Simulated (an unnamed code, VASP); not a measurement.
## Two plane-wave programs on SrB3Pt

```
CELL_PARAMETERS angstrom
4.13885 0.00000 0.00000
0.00000 4.13885 0.00000
0.00000 0.00000 4.13885
ATOMIC_POSITIONS crystal
Sr 0.00000 0.00000 0.00000
B 0.50000 0.00000 0.00000
B 0.00000 0.50000 0.00000
B 0.00000 0.00000 0.50000
Pt 0.50000 0.50000 0.50000
```

Alike in both runs: task relaxation of cell and atoms; functional PBE; k mesh 4 × 4 × 4; occupations gaussian, width 0.1 eV; no spin polarisation.

```csv
,VASP,unnamed code
version,VASP 6.6.1,unnamed code
potentials or method,"VASP PAW PBE potentials, release 64 (Sr_sv, B, Pt), cutoff 600 eV","scalar-relativistic, plane waves, PAW"
valence electrons in the cell,29,37
```

```csv
,VASP,unnamed code,unnamed code less VASP
"gap on the k mesh at the Fermi level, each at its own relaxed structure (eV)",none,none,-
relaxed volume (Å³/atom),19.67,19.48,-0.192
relaxed cell length with the largest relative difference (Å),4.616,4.601,-0.0151
```

A gap of «none» marks a metal or a gap that the smearing closes. VASP's potentials hold 29 valence electrons a cell and the unnamed code's 37, so a difference there can come from the potentials and not from the codes.

The k mesh is coarse, so the values compare programs but aren't converged. Neither program's run includes spin-orbit coupling. Noted on VASP's run: the volume moved by over 15 %; too few bands were computed for a metal, which may touch its energy and stress.

Time and hardware:

- unnamed code: 10 s of wall time on 1 thread of an Intel Xeon Platinum 8375C (Ice Lake), started by `dft run input.yaml --threads 1 --pin off --max-ram 2048MiB --backend cpu --events-out ev --progress --plain --runs-dir out`.

Each time is that of a single run on a shared host, so it is rough. The unnamed code's time covers its whole relaxation, of 8 steps. The unnamed code was a development build.

Checking the settings:

The output of the VASP run above holds a warning:

```
Your highest band is occupied at some k-points! Unless you are
performing a calculation for an insulator or semiconductor, without
unoccupied bands, you have included TOO FEW BANDS!! Please increase
the parameter NBANDS in file INCAR to ensure that the highest band
is unoccupied at all k-points. It is always recommended to include
a few unoccupied bands to accelerate the convergence of
molecular-dynamics runs (even for insulators or semiconductors),
since the presence of unoccupied bands improves wavefunction
prediction and helps to suppress 'band-crossings'.
```

With 18 bands the highest one wasn't always empty. A run without an empty band can't tell whether further states should be occupied, and if they should, its results are off.

The run was repeated with this line in the INCAR, and nothing else changed:

```
NBANDS = 26
```

The warning no longer appears.

|  | first run | second run |
| --- | --- | --- |
| energy per atom, σ → 0 (eV) | -2.4882 | -2.4910 |
| relaxed volume per atom (Å³) | 19.67 | 19.73 |
| relaxed length of the first cell vector (Å) | 4.616 | 4.621 |

With the change the energy per atom falls by 0.0028 eV. As far as this setting goes, the second run's values are the better ones. But the second run ends far from its input cell, whose plane waves it kept, so it should be relaxed again from there. The other settings and the input cell are as before, and weren't tested.

Both runs used VASP 6.6.1, the later one in a build with local bug fixes that don't change this comparison.
